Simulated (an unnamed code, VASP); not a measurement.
# Cross-check of TiC between VASP and the unnamed code, part 2 of 2

Wanted: the spread between two codes on one cell, functional and k mesh. Of the first pair: The structure shown is the start of the unnamed-code relaxation below; VASP solves that cell, so the two are compared at the walk's first step.

VASP 6.6.1 and the unnamed code.

So far. Step 3 (VASP: single point, PBE, start cell, pair 1): The run ends at a pressure of -2.15 GPa, with forces up to 1.3 eV/Å.

### 6. VASP: single point, PBE, relaxed cell, pair 2

Level of this step: PBE; plane waves and PAW (C, Ti_sv) (VASP).

The same cell, functional, mesh and smearing now go to VASP, with its own data sets.

Contents of INCAR:

```
SYSTEM = TiC
PREC = Accurate
ENCUT = 520
EDIFF = 1E-06
NELM = 120
ISMEAR = 0
SIGMA = 0.1
LREAL = .FALSE.
ALGO = Normal
GGA = PE
NBANDS = 22
LASPH = .TRUE.
LORBIT = 11
LWAVE = .FALSE.
LCHARG = .FALSE.
ISIF = 2
LDIPOL = .TRUE.
IDIPOL = 3
DIPOL = 0.5 0.5 0.27
LVHAR = .TRUE.
GGA_COMPAT = .FALSE.
NELMDL = -8
KPAR = 2
```

Contents of POSCAR:

```
TiC
1.0
    2.1150315771      2.1150315771      0.0000000000
   -2.1150315771      2.1150315771      0.0000000000
    0.0000000000      0.0000000000     28.1299714600
C Ti
2 2
Direct
    0.5000000000      0.5000000000      0.2296639207
    0.0000000000      0.0000000000      0.3094407855
    0.0000000000      0.0000000000      0.2329490298
    0.5000000000      0.5000000000      0.3061556764
```

Contents of KPOINTS:

```
Automatic mesh
0
Gamma
6 6 1
0 0 0
```

The projector-augmented-wave data sets are C and Ti_sv (PBE family, release 64).

Command:

```
> mpirun -np 2 vasp_std
```

Numbers of over 12 decimals in the logs are rounded to 6 here.

Log:

```text
[... set-up lines as in an earlier step ...]
 entering main loop
       N       E                     dE             d eps       ncg     rms          rms(c)
DAV:   1     0.303883498294E+03    0.30388E+03   -0.15982E+04   568   0.122E+03
DAV:   2    -0.298848349332E+00   -0.30418E+03   -0.29535E+03   566   0.363E+02
DAV:   3    -0.435060114250E+02   -0.43207E+02   -0.41420E+02   768   0.125E+02
DAV:   4    -0.478797463465E+02   -0.43737E+01   -0.43638E+01   644   0.356E+01
[...]
DAV:  25    -0.354635737451E+02   -0.84756E-05   -0.18807E-07   342   0.175E-03    0.329E-04
DAV:  26    -0.354635756547E+02   -0.19096E-05   -0.64455E-08   316   0.119E-03    0.111E-04
DAV:  27    -0.354635761676E+02   -0.51287E-06   -0.14350E-08   274   0.576E-04
   1 F= -.35463576E+02 E0= -.35460887E+02  d E =-.537758E-02
```

OUTCAR, selected parts (step 6):

```text
  Total        0.1064078      0.1064078     -0.0128896      0.0000000     -0.0000000      0.0000000
  in kB        0.6774094      0.6774094     -0.0820575      0.0000000     -0.0000000      0.0000000
  external PRESSURE =       0.4242538 kB  Pullay stress =       0.0000000 kB

 POSITION                                       TOTAL-FORCE (eV/Angst)
 -----------------------------------------------------------------------------------
      0.00000      2.11503      6.46044        -0.000000     -0.000000     -0.007996
      0.00000      0.00000      8.70456         0.000000      0.000000      0.007996
      0.00000      0.00000      6.55285         0.000000      0.000000      0.005032
      0.00000      2.11503      8.61215        -0.000000     -0.000000     -0.005032
 -----------------------------------------------------------------------------------
    total drift:                                0.000000     -0.000000      0.000205

  FREE ENERGIE OF THE ION-ELECTRON SYSTEM (eV)
  ---------------------------------------------------
  free  energy   TOTEN  =       -35.4635761676 eV

  energy  without entropy=      -35.4581985848  energy(sigma->0) =      -35.46088738

[... 1 part as in an earlier step ...]

[... 2 further parts left out ...]
[key lines of the parts left out:]
E-fermi :  -1.6818
```

The run ends at a pressure of 0.04 GPa, with forces up to 0.0080 eV/Å.

### 7. Differences

The largest component of a force difference here is 8 meV/Å. Where the cell holds vacuum, a pressure given here is an average over it and none of the material.

### 8. The unnamed code: zone-centre phonons, PBE

Second derivatives magnify differences that forces hide, and they need a tight electronic threshold.

The cell is taken from a series of runs on this material, whose earlier steps may have relaxed, scaled, displaced or heated it; both programs get it as it stands.

Contents of input.yaml:

```yaml
crystal:
  lattice:
    - [2.1161931742, 2.1161931742, 0.0]
    - [-2.1161931742, 2.1161931742, 0.0]
    - [0.0, 0.0, 28.12997146]
  atoms:
    - { symbol: C, position: [0.5, 0.5, 0.2299532549] }
    - { symbol: C, position: [0.0, 0.0, 0.3091514513] }
    - { symbol: Ti, position: [0.0, 0.0, 0.23285639] }
    - { symbol: Ti, position: [0.5, 0.5, 0.3062483162] }
  periodic: [true, true, false]
kpoints:
  mp_grid: { grid: [16, 16, 1] }
hamiltonian:
  xc: pbe
  pseudopotentials: { kind: paw, paw: { folder: soft_1 } }
scf:
  occupations: { method: methfessel_paxton, width: 0.2 }
output:
  eigenvalues: true
phonons:
  method: dfpt
```

Command:

```
> dft run input.yaml --threads 4 --pin off --max-ram 16384MiB --backend cpu --events-out ev --progress --plain --runs-dir out
```

Log:

```text
[...]
ASR residual: 4.003e-5 → 0.000e0 eV/Å²; symmetrization residual: 9.037e-6 eV/Å²
  The last average, over the group as it would stand without the narrowing to the FFT grids, took up to 4.941e-7 eV/Å² of the zone centre's force constants
  ASR residual per site (eV/Å²): 8.05e-6 7.42e-6 3.93e-5 4.00e-5
  Γ frequencies (cm⁻¹): 0.00 0.00 0.00 220.10 220.10 317.36 461.44 461.44 478.83 478.83 479.46 570.57
  non-analytic LO–TO correction: not included (Born effective charges unavailable; polar crystals: no LO–TO splitting at Γ)
[key lines of the parts left out:]
SCF converged after 13 iterations
Free energy (F): -5502.561392 eV
Fermi energy:    -3.846886 eV
```

It took 93 s on 4 threads of Arm Neoverse V2, shared host; peak memory 1.7 GiB.

### 9. VASP: zone-centre phonons, PBE

The same cell, functional, mesh and smearing now go to VASP, with its own data sets.

INCAR, as its differences from that of step 6:

```diff
@@ -2,7 +2,7 @@
 PREC = Accurate
-ENCUT = 520
-EDIFF = 1E-06
+ENCUT = 600
+EDIFF = 1E-08
 NELM = 120
-ISMEAR = 0
-SIGMA = 0.1
+ISMEAR = 1
+SIGMA = 0.2
 LREAL = .FALSE.
@@ -20,2 +20,3 @@
 LVHAR = .TRUE.
+IBRION = 8
 GGA_COMPAT = .FALSE.
```

Contents of POSCAR:

```
TiC
1.0
    2.1161931742      2.1161931742      0.0000000000
   -2.1161931742      2.1161931742      0.0000000000
    0.0000000000      0.0000000000     28.1299714600
C Ti
2 2
Direct
    0.5000000000      0.5000000000      0.2299532549
    0.0000000000      0.0000000000      0.3091514513
    0.0000000000      0.0000000000      0.2328563900
    0.5000000000      0.5000000000      0.3062483162
```

Contents of KPOINTS:

```
Automatic mesh
0
Gamma
16 16 1
0 0 0
```

Command:

```
> mpirun -np 2 vasp_std
```

Log:

```text
[... set-up lines as in an earlier step ...]
 entering main loop
       N       E                     dE             d eps       ncg     rms          rms(c)
DAV:   1     0.328398150478E+03    0.32840E+03   -0.16938E+04  2404   0.135E+03
DAV:   2     0.373648740932E+01   -0.32466E+03   -0.31203E+03  2458   0.378E+02
DAV:   3    -0.433300730271E+02   -0.47067E+02   -0.45899E+02  3494   0.131E+02
DAV:   4    -0.479954408833E+02   -0.46654E+01   -0.46499E+01  3066   0.365E+01
[...]
DAV:  28    -0.354379840022E+02   -0.13453E-06   -0.14251E-09  1622   0.334E-04    0.299E-05
DAV:  29    -0.354379840326E+02   -0.30406E-07   -0.29645E-10  1530   0.181E-04    0.126E-05
DAV:  30    -0.354379840398E+02   -0.71632E-08    0.13589E-10  1458   0.935E-05
   1 F= -.35437984E+02 E0= -.35437351E+02  d E =-.189866E-02
 Linear response reoptimize wavefunctions to high precision
DAV:   1    -0.354379840412E+02   -0.14097E-08    0.28570E-10  1566   0.602E-05
DAV:   2    -0.354379840412E+02    0.36380E-11    0.33580E-10  1218   0.317E-05
 Linear response DOF=           4
 Linear response progress:
[...]
RMM:  19    -0.630755895100E+00   -0.26162E-06   -0.49097E-06  7717   0.172E-03    0.192E-04
RMM:  20    -0.630755956107E+00   -0.61006E-07   -0.42933E-06  7896   0.154E-03    0.213E-04
RMM:  21    -0.630756585461E+00   -0.62935E-06   -0.40067E-06  6968   0.142E-03    0.190E-04
 first order change of Fermi-energy   0.56000E-03
 force on displaced ion       3 direction 1 :  -9.586   0.000   0.014
 Linear response progress:
  Degree of freedom:   4/  4
       N       E                     dE             d eps       ncg     rms          rms(c)
RMM:   1    -0.989848827830E+00   -0.98985E+00    0.21411E+00  2013   0.120E+02
RMM:   2    -0.936797409277E+00    0.53051E-01   -0.19232E-01  3581   0.521E+00    0.735E-01
RMM:   3    -0.960838641710E+00   -0.24041E-01   -0.14773E-01  3650   0.321E+00    0.130E+00
RMM:   4    -0.915167629424E+00    0.45671E-01   -0.47776E-02  3619   0.195E+00    0.238E-01
[...]
RMM:  34    -0.918907603652E+00    0.83450E-08   -0.13436E-07  4614   0.105E-04    0.148E-06
RMM:  35    -0.918907582766E+00    0.20886E-07   -0.76555E-08  4470   0.949E-05    0.944E-07
RMM:  36    -0.918907573217E+00    0.95489E-08   -0.97464E-08  4465   0.855E-05    0.650E-07
 first order change of Fermi-energy  -0.21625E+01
 force on displaced ion       3 direction 3 :  -0.000  -0.000 -44.271
 Linear response finished
```

From OUTCAR (step 9):

```text
  Total        0.0801852      0.0801852     -0.0301839      0.0000000      0.0000000      0.0000000
  in kB        0.5099115      0.5099115     -0.1919444      0.0000000      0.0000000      0.0000000
  external PRESSURE =       0.2759596 kB  Pullay stress =       0.0000000 kB

 POSITION                                       TOTAL-FORCE (eV/Angst)
 -----------------------------------------------------------------------------------
      0.00000      2.11619      6.46858        -0.000000     -0.000000     -0.008289
      0.00000      0.00000      8.69642         0.000000      0.000000      0.008289
      0.00000      0.00000      6.55024        -0.000000     -0.000000      0.002999
      0.00000      2.11619      8.61476         0.000000      0.000000     -0.002999
 -----------------------------------------------------------------------------------
    total drift:                               -0.000000      0.000000      0.000023

[... 2 further parts left out ...]
```

Energies printed during the response cycles are not total energies of the cell.

### 10. Differences

What differs besides the data sets and the points named for the pairs above, as far as they apply: the cutoff is 420 eV in the unnamed code and 600 eV in VASP. Total energies have different zeros and are not compared.

Compared:

| quantity | unnamed code | VASP | difference |
| --- | --- | --- | --- |
| frequency 1 of the sorted lists (cm⁻¹) | 0.0 | -583.5 | +583.5 |

That frequency is where the two lists differ most. Here are all the zone-centre modes by rising frequency (cm⁻¹; imaginary ones negative). Three are rigid translations and should lie at zero:

| program | modes |
| --- | --- |
| unnamed code | 0.0, 0.0, 0.0, 220.1, 220.1, 317.4, 461.4, 461.4, 478.8, 478.8, 479.5, 570.6 |
| VASP | -583.5, -0.1, -0.1, 219.9, 219.9, 320.8, 465.6, 465.6, 479.0, 480.9, 480.9, 746.8 |

Not compared: the zone-centre modes one by one (VASP has an acoustic mode far from zero). Where the cell holds vacuum, a pressure given here is an average over it and none of the material.

### 11. Summary of results

```yaml
r_m_s_force_difference_single_point_pbe_start_cell_pair_1: 0.59 % of the r.m.s. force
r_m_s_force_difference_single_point_pbe_relaxed_cell_pair_2: 3.9 meV/Å
difference_in_frequency_1_of_the_sorted_lists_zone_centre_phonons_pbe: 583 cm⁻¹
```

What this shows: The r.m.s. force difference is 3.9 meV/Å (single point, PBE, relaxed cell, pair 2), within the 12 meV/Å picked in this series as the mark of a large difference. What causes the difference of the zone-centre phonons, PBE pair stays open here. 4 further pairs of this series are not shown here. Such differences can come from data sets, numerical settings and the points named under the comparisons, not from the functional's error against experiment.

### Rerun: the dipole correction in a response run

The input of VASP's phonon run in step 9 combines linear response (IBRION = 8) with the dipole correction (LDIPOL). VASP doesn't warn of that, but in this version the combination can spoil the modes that move atoms along the normal. The modes show it: a free slab can be moved in any direction at no cost, so three of them must be zero, yet only two lie within 10 cm⁻¹ of zero.

The rerun leaves the dipole correction out. Changes to INCAR:

```diff
-LDIPOL = .TRUE.
-IDIPOL = 3
-DIPOL = 0.5 0.5 0.27
-LVHAR = .TRUE.
-KPAR = 2
+KPAR = 8
```

KPAR shares the k points among the ranks. The runs side by side:

| run | LDIPOL |
| --- | --- |
| first run | on |
| rerun | off |
| finite displacements | on |

The modes in cm⁻¹, with imaginary ones negative and each column sorted, so that a row need not be the same vibration throughout:

| no. | first run | rerun | finite displacements | unnamed code, unchanged |
| --- | --- | --- | --- | --- |
| 1 | -583.5 | -0.2 | -0.1 | 0.0 |
| 2 | -0.1 | -0.2 | -0.1 | 0.0 |
| 3 | -0.1 | 0.0 | -0.1 | 0.0 |
| 4 | 219.9 | 218.9 | 219.8 | 220.1 |
| 5 | 219.9 | 218.9 | 219.8 | 220.1 |
| 6 | 320.8 | 318.0 | 318.1 | 317.4 |
| 7 | 465.6 | 465.6 | 463.5 | 461.4 |
| 8 | 465.6 | 465.6 | 463.5 | 461.4 |
| 9 | 479.0 | 479.2 | 478.7 | 478.8 |
| 10 | 480.9 | 480.8 | 481.1 | 478.8 |
| 11 | 480.9 | 480.8 | 481.1 | 479.5 |
| 12 | 746.8 | 567.6 | 569.5 | 570.6 |

Finite displacements (IBRION = 6) are an independent check, and do work with the dipole correction. Row by row, the rerun and that check differ by at most 2.1 cm⁻¹. The first run was on 2 MPI ranks of Intel Xeon Platinum 8259CL at 2.50GHz (Skylake/Cascade Lake), shared host. The new runs used another build of VASP 6.6.1, on 8 MPI ranks of AMD EPYC (Zen 3) in a virtual machine, shared host.

Row by row, the first run and the rerun differ most at no. 1 (-583.5 against -0.2 cm⁻¹) and no. 12 (746.8 against 567.6 cm⁻¹). Row by row, the rerun and the unnamed code differ by at most 4.2 cm⁻¹. These values supersede the first ones. Other numbers and conclusions above still rest on the first settings, and may be off too.

[Lines on the potential files, build, host, timing and source positions are cut from VASP's logs without a mark.]

[Logs are printed without paths, hosts, clocks, repeated set-up lines and the standing remarks that a program may print on its own settings, such as how far it seeks lower states.]

[Hosts, paths, dates, database ids (printed as entryN), source tags and the programs' standing remarks are cut or masked in the printed files.]

[VASP runs that did not converge can be left out without a line of their own.]
